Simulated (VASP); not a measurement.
Write the native input for VASP 6.6.1 that does the following.

| Item | Value |
| --- | --- |
| Task | G0W0 quasiparticle levels |
| Functional | LDA |
| Potentials or basis | VASP PAW LDA potentials, release 64 (Te_GW, Pb_d_GW) |
| Cutoff | 500 eV |
| k mesh | 2 × 2 × 2 |
| Occupations | gaussian, width 0.01 eV |
| Spin | no spin polarisation |
| Dipole correction | no |
| GW scheme | G0W0 |
| GW iterations | 1 |
| Cutoff of the response function | 60 |
| Frequency points | 48 |
| Empty bands | 92 |
| Further INCAR settings | ALGO = EVGW0; EDIFF = 1e-08; NBANDS = 103 |

TePb:

```
Te Pb
1.0
     0.00000    3.26786    3.26786
     3.26786    0.00000    3.26786
     3.26786    3.26786    0.00000
Te Pb
1 1
Direct
  0.50000 0.50000 0.50000
  0.00000 0.00000 0.00000
```

The input as run:

POSCAR

```
TePb
1.0
    0.0000000000      3.2678555508      3.2678555508
    3.2678555508      0.0000000000      3.2678555508
    3.2678555508      3.2678555508      0.0000000000
Te Pb
1 1
Direct
    0.5000000000      0.5000000000      0.5000000000
    0.0000000000      0.0000000000      0.0000000000
```

INCAR.step1

```
ALGO = Normal
EDIFF = 1E-8
ENCUT = 500
GGA = CA
ISMEAR = 0
LASPH = T
LCHARG = F
LREAL = F
LWAVE = T
NELM = 80
PREC = Accurate
SIGMA = 0.01
```

INCAR.step2

```
ALGO = Exact
EDIFF = 1E-8
ENCUT = 500
GGA = CA
ISMEAR = 0
ISTART = 1
LASPH = T
LCHARG = F
LOPTICS = T
LREAL = F
LWAVE = T
NBANDS = 103
NELM = 1
PREC = Accurate
SIGMA = 0.01
```

INCAR.step3

```
ALGO = EVGW0
EDIFF = 1E-8
ENCUT = 500
ENCUTGW = 60.0
GGA = CA
ISMEAR = 0
ISTART = 1
LASPH = T
LCHARG = F
LREAL = F
LWAVE = F
NBANDS = 103
NBANDSGW = 19
NELMGW = 1
NOMEGA = 48
PREC = Accurate
PRECFOCK = Fast
SIGMA = 0.01
```

KPOINTS

```
k-points
0
Gamma
  2 2 2
```

Potentials or basis: VASP PAW LDA potentials, release 64 (Te_GW, Pb_d_GW).

Launch:

```console
$ cat potpaw_LDA.64/Te_GW/POTCAR potpaw_LDA.64/Pb_d_GW/POTCAR > POTCAR
$ cp INCAR.step1 INCAR
$ mpirun -np 1 vasp_std > vasp.out
$ cp INCAR.step2 INCAR
$ mpirun -np 1 vasp_std > vasp.out
$ cp INCAR.step3 INCAR
$ mpirun -np 1 vasp_std > vasp.out
```

It gave:

```yaml
Band_gap_on_the_k_mesh_mean-field_level: 0.50 eV, direct
Quasiparticle_gap: 1.20 eV
Least_direct_quasiparticle_gap: 1.20 eV
```

Caveat: the k points lie up to 0.83 Å⁻¹ apart; screening cutoff and mesh are small and nothing is extrapolated, so the quasiparticle values aren't converged; spin-orbit coupling is left out, which moves the levels of the heavy elements.

Run time: 85 s on 1 thread of Intel(R) Xeon(R) Platinum 8488C (Sapphire Rapids), with other jobs on the host, peak memory 0.61 GiB.

Checking the settings:

The output of the VASP run above holds a warning:

```
Automatic setting of frequency mesh for GW failed. Frequency mesh
properly not suitable for determining QP energies. Consider
increasing number of kpoints.
```

The frequency grid, with NOMEGA = 48 and OMEGAMAX left to VASP, is too coarse for a Kohn–Sham gap of 0.50 eV. The warning speaks of k-points, but it appears when OMEGAMAX/NOMEGA is more than about half the Kohn–Sham gap, and a denser frequency grid ends it on the same k mesh.

The run was repeated with these lines in the INCAR, all else as before:

```
NOMEGA = 144
OMEGAMAX = 30
```

The warning no longer appears. A third run, with NOMEGA = 240, tests whether that is enough.

|  | first run | second run | third run |
| --- | --- | --- | --- |
| quasiparticle gap (eV) | 1.20 | 0.91 | 0.90 |

The coarse grid made the gap 0.29 eV wider than the second run's. Refining further moves it by only 0.01 eV, so about 0.90 eV is the value to keep from these settings. The k mesh, the bands and the response cutoff are unchanged, so this says nothing about their convergence.

All runs used VASP 6.6.1, the later ones in a build with local bug fixes that don't change this comparison. The second took 42 s on one core of an Intel Xeon 6975P-C, on a shared host.
